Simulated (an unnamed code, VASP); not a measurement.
# InSe: VASP beside the unnamed code

Aim: how closely do two programs agree when they are given the same cell, functional and k mesh? The cell is taken from a series of runs on this material, whose earlier steps may have relaxed, scaled, displaced or heated it; both programs get it as it stands.

Program: the unnamed code. Level of theory: plane waves, with VASP 6.6.1 beside it; PBEsol. Results are calculated unless marked as measured.

**1. The structure**

The cell holds 4 atoms: 2 In and 2 Se. Cell: a = 3.956 Å, b = 3.956 Å, c = 34.100 Å, α = 90.0°, β = 90.0°, γ = 120.0°. Vacuum lies along c.

As a file:

```xyz
4
Lattice="3.9561 0.0000 0.0000 -1.9781 3.4261 0.0000 0.0000 0.0000 34.1000" Properties=species:S:1:pos:R:3
In    0.0000    2.2841   12.3854
In    0.0000    2.2841    9.6146
Se    1.9781    1.1420   13.6907
Se    1.9781    1.1420    8.3093
```

**2. VASP: zone-centre phonons, PBEsol, pair 1**

Second derivatives magnify differences that forces hide, and they need a tight electronic threshold.

Lines of VASP's logs that name or quote its potential files are left out.

Input file INCAR:

```
SYSTEM = InSe
PREC = Accurate
ENCUT = 500
EDIFF = 1E-08
NELM = 120
ISMEAR = 0
SIGMA = 0.01
LREAL = .FALSE.
ALGO = Normal
GGA = PS
NBANDS = 25
LORBIT = 11
LWAVE = .FALSE.
LCHARG = .FALSE.
ISIF = 2
LDIPOL = .TRUE.
IDIPOL = 3
DIPOL = 0.5 0.5 0.323
LVHAR = .TRUE.
IBRION = 8
LASPH = .TRUE.
GGA_COMPAT = .FALSE.
EFERMI = MIDGAP
NELMDL = -8
KPAR = 2
```

Input file POSCAR:

```
InSe
1.0
    3.9561252027      0.0000000000      0.0000000000
   -1.9780626014      3.4261049261      0.0000000000
    0.0000000000      0.0000000000     34.0999600000
In Se
2 2
Direct
    0.3333333333      0.6666666667      0.3632098756
    0.3333333333      0.6666666667      0.2819521715
    0.6666666667      0.3333333333      0.4014884398
    0.6666666667      0.3333333333      0.2436736073
```

Input file KPOINTS:

```
Automatic mesh
0
Gamma
9 9 1
0 0 0
```

Potentials, in the order of the species: In_d and Se (PBE family, release 64).

The run is started by

```sh
> mpirun -np 2 vasp_std
```

Numbers of over 12 decimals in the logs are rounded to 6 here.

Output:

```text
[banner, memory and clock lines left out]
running    2 mpi-ranks, on    1 nodes
 distrk:  each k-point on    1 cores,    2 groups
 distr:  one band on    1 cores,    1 groups

 POSCAR found type information on POSCAR InSe
 POSCAR found :  2 types and       4 ions
|                                                                             |
|               ----> ADVICE to this user running VASP <----                  |
|                                                                             |
|     You enforced a specific xc type in the INCAR file but a different       |
|     [... a line on the potential file left out ...]
|     I HOPE YOU KNOW WHAT YOU ARE DOING!                                     |
|                                                                             |

 LDA part: xc-table for (Slater+PW92), standard interpolation
 POSCAR, INCAR and KPOINTS ok, starting setup
 FFT: planning ... GRIDC
 FFT: planning ... GRID_SOFT
 FFT: planning ... GRID
 WAVECAR not read
 entering main loop
       N       E                     dE             d eps       ncg     rms          rms(c)
DAV:   1     0.300079941707E+03    0.30008E+03   -0.14430E+04   672   0.113E+03
DAV:   2     0.187236064211E+02   -0.28136E+03   -0.27684E+03   707   0.285E+02
DAV:   3    -0.149025148939E+02   -0.33626E+02   -0.32910E+02   799   0.123E+02
DAV:   4    -0.159978229825E+02   -0.10953E+01   -0.10930E+01   742   0.273E+01
DAV:   5    -0.160362570980E+02   -0.38434E-01   -0.38427E-01   934   0.463E+00
DAV:   6    -0.160369596496E+02   -0.70255E-03   -0.70254E-03   910   0.572E-01
DAV:   7    -0.160369758210E+02   -0.16171E-04   -0.16171E-04   935   0.762E-02
DAV:   8    -0.160369763385E+02   -0.51754E-06   -0.51760E-06   911   0.139E-02    0.660E+00
DAV:   9    -0.155952732376E+02    0.44170E+00   -0.96301E-01   804   0.169E+01    0.398E+00
DAV:  10    -0.155575630137E+02    0.37710E-01   -0.45498E-01   894   0.566E+00    0.776E-01
DAV:  11    -0.155520748475E+02    0.54882E-02   -0.49110E-02   918   0.278E+00    0.562E-01
DAV:  12    -0.155519642311E+02    0.11062E-03   -0.64429E-03   698   0.416E-01    0.120E-01
DAV:  13    -0.155518383415E+02    0.12589E-03   -0.47767E-04   951   0.245E-01    0.602E-02
DAV:  14    -0.155517715242E+02    0.66817E-04   -0.26624E-04   734   0.860E-02    0.232E-02
[...]
DAV:  24    -0.155520098292E+02   -0.11135E-05   -0.14511E-08   589   0.573E-04    0.226E-04
DAV:  25    -0.155520115416E+02   -0.17124E-05   -0.34147E-08   523   0.416E-04    0.675E-05
DAV:  26    -0.155520122920E+02   -0.75039E-06   -0.10337E-08   554   0.340E-04    0.889E-05
DAV:  27    -0.155520125730E+02   -0.28100E-06   -0.15042E-09   531   0.140E-04    0.404E-05
DAV:  28    -0.155520127356E+02   -0.16266E-06   -0.12878E-10   506   0.114E-04    0.365E-05
DAV:  29    -0.155520127842E+02   -0.48561E-07    0.82671E-10   486   0.137E-04    0.141E-05
DAV:  30    -0.155520127991E+02   -0.14948E-07    0.10296E-09   438   0.556E-05    0.161E-05
DAV:  31    -0.155520128037E+02   -0.45102E-08    0.10438E-09   401   0.351E-05
   1 F= -.15552013E+02 E0= -.15552013E+02  d E =0.000000E+00
 Linear response reoptimize wavefunctions to high precision
DAV:   1    -0.155520128065E+02   -0.28226E-08    0.10651E-09   415   0.287E-05
DAV:   2    -0.155520128065E+02   -0.21828E-10    0.10710E-09   401   0.150E-05
DAV:   3    -0.155520128065E+02    0.40018E-10    0.10539E-09   362   0.886E-06
 Linear response DOF=           4
 Linear response progress:
  Degree of freedom:   1/  4
       N       E                     dE             d eps       ncg     rms          rms(c)
RMM:   1    -0.231233376018E+00   -0.23123E+00   -0.90228E-02  2886   0.442E+00
RMM:   2    -0.233043722954E+00   -0.18103E-02   -0.18077E-02  3248   0.108E+00    0.967E-02
RMM:   3    -0.233178361665E+00   -0.13464E-03   -0.24864E-03  3687   0.352E-01    0.365E-02
RMM:   4    -0.233088762969E+00    0.89599E-04   -0.24529E-04  3765   0.119E-01    0.284E-02
RMM:   5    -0.233076031343E+00    0.12732E-04   -0.26137E-05  3830   0.442E-02    0.602E-03
RMM:   6    -0.233066626311E+00    0.94050E-05   -0.85829E-06  4090   0.189E-02    0.237E-03
RMM:   7    -0.233062420557E+00    0.42058E-05    0.14481E-05  4025   0.652E-03    0.151E-03
RMM:   8    -0.233056535567E+00    0.58850E-05    0.36032E-06  3848   0.318E-03    0.694E-04
RMM:   9    -0.233059532095E+00   -0.29965E-05    0.17873E-06  4113   0.164E-03    0.375E-04
RMM:  10    -0.233059767175E+00   -0.23508E-06    0.16088E-06  4428   0.817E-04    0.334E-04
RMM:  11    -0.233059474642E+00    0.29253E-06    0.15707E-06  4043   0.454E-04    0.228E-04
RMM:  12    -0.233059285782E+00    0.18886E-06    0.45193E-07  3889   0.269E-04    0.110E-04
RMM:  13    -0.233059531997E+00   -0.24621E-06    0.31075E-07  4075   0.178E-04    0.590E-05
RMM:  14    -0.233059595938E+00   -0.63941E-07    0.10964E-07  4122   0.105E-04    0.337E-05
RMM:  15    -0.233059600884E+00   -0.49462E-08    0.13202E-07  4162   0.684E-05    0.394E-05
RMM:  16    -0.233059604227E+00   -0.33428E-08    0.59315E-08  4044   0.502E-05    0.221E-05
 first order change of Fermi-energy   0.26368E-05
 force on displaced ion       1 direction 1 :  -5.160  -0.000   0.000
 Linear response progress:
  Degree of freedom:   2/  4
       N       E                     dE             d eps       ncg     rms          rms(c)
RMM:   1    -0.386204182457E+00   -0.38620E+00    0.23191E-01   825   0.126E+01
RMM:   2    -0.264881014184E+00    0.12132E+00   -0.29048E-01   990   0.674E+00    0.631E-01
RMM:   3    -0.248006782022E+00    0.16874E-01   -0.76758E-02  1112   0.230E+00    0.218E-01
RMM:   4    -0.248264269216E+00   -0.25749E-03   -0.65226E-03  1153   0.597E-01    0.175E-01
RMM:   5    -0.248158026469E+00    0.10624E-03   -0.75113E-04  1178   0.205E-01    0.148E-01
RMM:   6    -0.248077335575E+00    0.80691E-04   -0.30736E-04  1130   0.982E-02    0.658E-02
RMM:   7    -0.248046936153E+00    0.30399E-04   -0.98462E-05  1031   0.856E-02    0.180E-02
RMM:   8    -0.248035906366E+00    0.11030E-04   -0.13263E-05  1181   0.379E-02    0.147E-02
RMM:   9    -0.248022982093E+00    0.12924E-04    0.13920E-05  1120   0.173E-02    0.171E-02
RMM:  10    -0.248039077702E+00   -0.16096E-04   -0.19657E-05  1018   0.108E-02    0.116E-02
RMM:  11    -0.248044341021E+00   -0.52633E-05   -0.23012E-06  1124   0.597E-03    0.698E-03
RMM:  12    -0.248056579231E+00   -0.12238E-04   -0.27682E-06  1018   0.676E-03    0.120E-03
RMM:  13    -0.248060988966E+00   -0.44097E-05   -0.78637E-07  1180   0.339E-03    0.159E-03
RMM:  14    -0.248065077458E+00   -0.40885E-05   -0.16855E-06  1143   0.204E-03    0.107E-03
[...]
RMM:  19    -0.248075845369E+00   -0.59482E-06    0.93450E-08  1144   0.335E-04    0.147E-04
RMM:  20    -0.248076236333E+00   -0.39096E-06    0.14767E-07  1139   0.232E-04    0.143E-04
RMM:  21    -0.248075882250E+00    0.35408E-06    0.16862E-07  1153   0.202E-04    0.757E-05
RMM:  22    -0.248075661091E+00    0.22116E-06   -0.18590E-08  1179   0.106E-04    0.340E-05
RMM:  23    -0.248075585958E+00    0.75133E-07   -0.66297E-08  1052   0.725E-05    0.604E-05
RMM:  24    -0.248075421319E+00    0.16464E-06   -0.29963E-08  1185   0.660E-05    0.274E-05
RMM:  25    -0.248075360540E+00    0.60780E-07    0.12595E-08  1161   0.454E-05    0.169E-05
RMM:  26    -0.248075353638E+00    0.69014E-08    0.27206E-08  1180   0.375E-05    0.387E-06
 first order change of Fermi-energy   0.48099E+00
 force on displaced ion       1 direction 3 :  -0.000   0.000  -7.325
 Linear response progress:
  Degree of freedom:   3/  4
       N       E                     dE             d eps       ncg     rms          rms(c)
RMM:   1    -0.817790887101E-01   -0.81779E-01    0.78064E-02  4158   0.150E+00
RMM:   2    -0.794586232146E-01    0.23205E-02   -0.21160E-03  3089   0.523E-01    0.115E-01
RMM:   3    -0.800243298336E-01   -0.56571E-03   -0.10430E-03  3772   0.199E-01    0.484E-02
RMM:   4    -0.802171300112E-01   -0.19280E-03   -0.14694E-04  3801   0.679E-02    0.154E-02
RMM:   5    -0.802776391342E-01   -0.60509E-04   -0.93093E-06  3956   0.195E-02    0.665E-03
RMM:   6    -0.802737416938E-01    0.38974E-05   -0.12608E-06  3918   0.645E-03    0.221E-03
RMM:   7    -0.802741083705E-01   -0.36668E-06   -0.10806E-06  4034   0.231E-03    0.768E-04
RMM:   8    -0.802766611015E-01   -0.25527E-05   -0.21184E-07  3952   0.997E-04    0.286E-04
RMM:   9    -0.802771611509E-01   -0.50005E-06    0.46515E-07  4235   0.333E-04    0.109E-04
RMM:  10    -0.802770577195E-01    0.10343E-06   -0.80770E-08  4096   0.133E-04    0.169E-05
RMM:  11    -0.802770604507E-01   -0.27312E-08    0.96474E-11  4406   0.645E-05    0.169E-05
 first order change of Fermi-energy   0.55161E-05
 force on displaced ion       3 direction 1 :  -5.386  -0.001  -0.000
 Linear response progress:
  Degree of freedom:   4/  4
       N       E                     dE             d eps       ncg     rms          rms(c)
RMM:   1    -0.175586204987E+00   -0.17559E+00   -0.12861E-01  1184   0.603E+00
RMM:   2    -0.118317350844E+00    0.57269E-01   -0.18233E-01   944   0.341E+00    0.265E-01
RMM:   3    -0.105584090737E+00    0.12733E-01   -0.69724E-03   983   0.132E+00    0.823E-02
RMM:   4    -0.106067766180E+00   -0.48368E-03   -0.87787E-04   985   0.460E-01    0.469E-02
RMM:   5    -0.106279684499E+00   -0.21192E-03   -0.71957E-04  1076   0.147E-01    0.261E-02
RMM:   6    -0.106317836816E+00   -0.38152E-04   -0.39782E-04  1023   0.761E-02    0.215E-02
RMM:   7    -0.106322469938E+00   -0.46331E-05    0.42857E-05  1060   0.301E-02    0.162E-02
RMM:   8    -0.106360137548E+00   -0.37668E-04   -0.12815E-04  1085   0.111E-02    0.155E-02
RMM:   9    -0.106360423274E+00   -0.28573E-06   -0.63477E-05  1049   0.473E-03    0.134E-02
RMM:  10    -0.106444216737E+00   -0.83793E-04   -0.25990E-05  1206   0.160E-02    0.162E-02
RMM:  11    -0.106432588660E+00    0.11628E-04    0.19975E-06  1026   0.353E-03    0.744E-03
RMM:  12    -0.106430827216E+00    0.17614E-05   -0.32526E-07  1058   0.218E-03    0.802E-03
RMM:  13    -0.106444035208E+00   -0.13208E-04    0.37488E-06  1096   0.453E-03    0.686E-04
RMM:  14    -0.106468437269E+00   -0.24402E-04   -0.23696E-07  1103   0.447E-03    0.192E-03
[...]
RMM:  21    -0.106479203432E+00    0.32846E-06   -0.15586E-07  1036   0.171E-04    0.174E-04
RMM:  22    -0.106478692944E+00    0.51049E-06   -0.87732E-08  1117   0.103E-04    0.701E-05
RMM:  23    -0.106478439668E+00    0.25328E-06    0.24979E-07  1024   0.837E-05    0.164E-05
RMM:  24    -0.106478264402E+00    0.17527E-06   -0.20894E-07  1145   0.555E-05    0.118E-05
RMM:  25    -0.106478159543E+00    0.10486E-06   -0.40851E-09  1111   0.344E-05    0.174E-05
RMM:  26    -0.106478127207E+00    0.32336E-07   -0.28622E-09  1153   0.238E-05    0.282E-06
RMM:  27    -0.106478106660E+00    0.20546E-07   -0.28624E-08  1055   0.228E-05    0.696E-06
RMM:  28    -0.106478100785E+00    0.58752E-08   -0.16576E-08  1061   0.200E-05    0.326E-06
 first order change of Fermi-energy  -0.50028E+00
 force on displaced ion       3 direction 3 :  -0.000  -0.000  -9.354
 Linear response finished
```

**Correction: the dipole correction in a response run**

The input of VASP's phonon run in step 2 combines linear response (IBRION = 8) with the dipole correction (LDIPOL). VASP doesn't warn of that, but in this version the combination can spoil the modes that move atoms along the normal. The modes show it: a free slab can be moved in any direction at no cost, so three of them must be zero, yet only two lie within 10 cm⁻¹ of zero.

The rerun leaves the dipole correction out. Changes to INCAR:

```diff
-LDIPOL = .TRUE.
-IDIPOL = 3
-DIPOL = 0.5 0.5 0.323
-LVHAR = .TRUE.
```

VASP rounds the bands to 28 for these ranks. The runs of the test:

| run | LDIPOL |
| --- | --- |
| first run | on |
| rerun | off |
| finite displacements | on |

The modes in cm⁻¹, with imaginary ones negative and each column sorted, so that a row need not be the same vibration throughout:

| no. | first run | rerun | finite displacements |
| --- | --- | --- | --- |
| 1 | -95.4 | -0.4 | -0.3 |
| 2 | -0.5 | -0.4 | -0.2 |
| 3 | -0.5 | -0.3 | -0.2 |
| 4 | 34.5 | 34.4 | 35.4 |
| 5 | 34.5 | 34.4 | 35.4 |
| 6 | 107.2 | 107.1 | 107.1 |
| 7 | 171.8 | 171.8 | 171.9 |
| 8 | 171.8 | 171.8 | 171.9 |
| 9 | 175.6 | 175.6 | 175.8 |
| 10 | 175.6 | 175.6 | 175.8 |
| 11 | 208.3 | 203.8 | 204.0 |
| 12 | 231.0 | 231.0 | 231.0 |

Finite displacements (IBRION = 6) are an independent check, and do work with the dipole correction. Row by row, the rerun and that check differ by at most 1.0 cm⁻¹. The first run was on 2 MPI ranks of Intel Xeon Platinum 8559C (Emerald Rapids), shared host. The new runs used another build of VASP 6.6.1, on 8 MPI ranks of AMD EPYC (Zen 3) in a virtual machine, shared host.

Row by row, the first run and the rerun differ most at no. 1 (-95.4 against -0.4 cm⁻¹). The new values replace the first ones. The other numbers above are still those of the first settings.

[end of part 1 of 3]

[Lines on the potential files, build, host, timing and source positions are cut from VASP's logs without a mark.]

[Logs are printed without paths, hosts, clocks, repeated set-up lines and the standing remarks that a program may print on its own settings, such as how far it seeks lower states.]

[Hosts, paths, dates, database ids (printed as entryN), source tags and the programs' standing remarks are cut or masked in the printed files.]

[VASP runs that did not converge can be left out without a line of their own.]
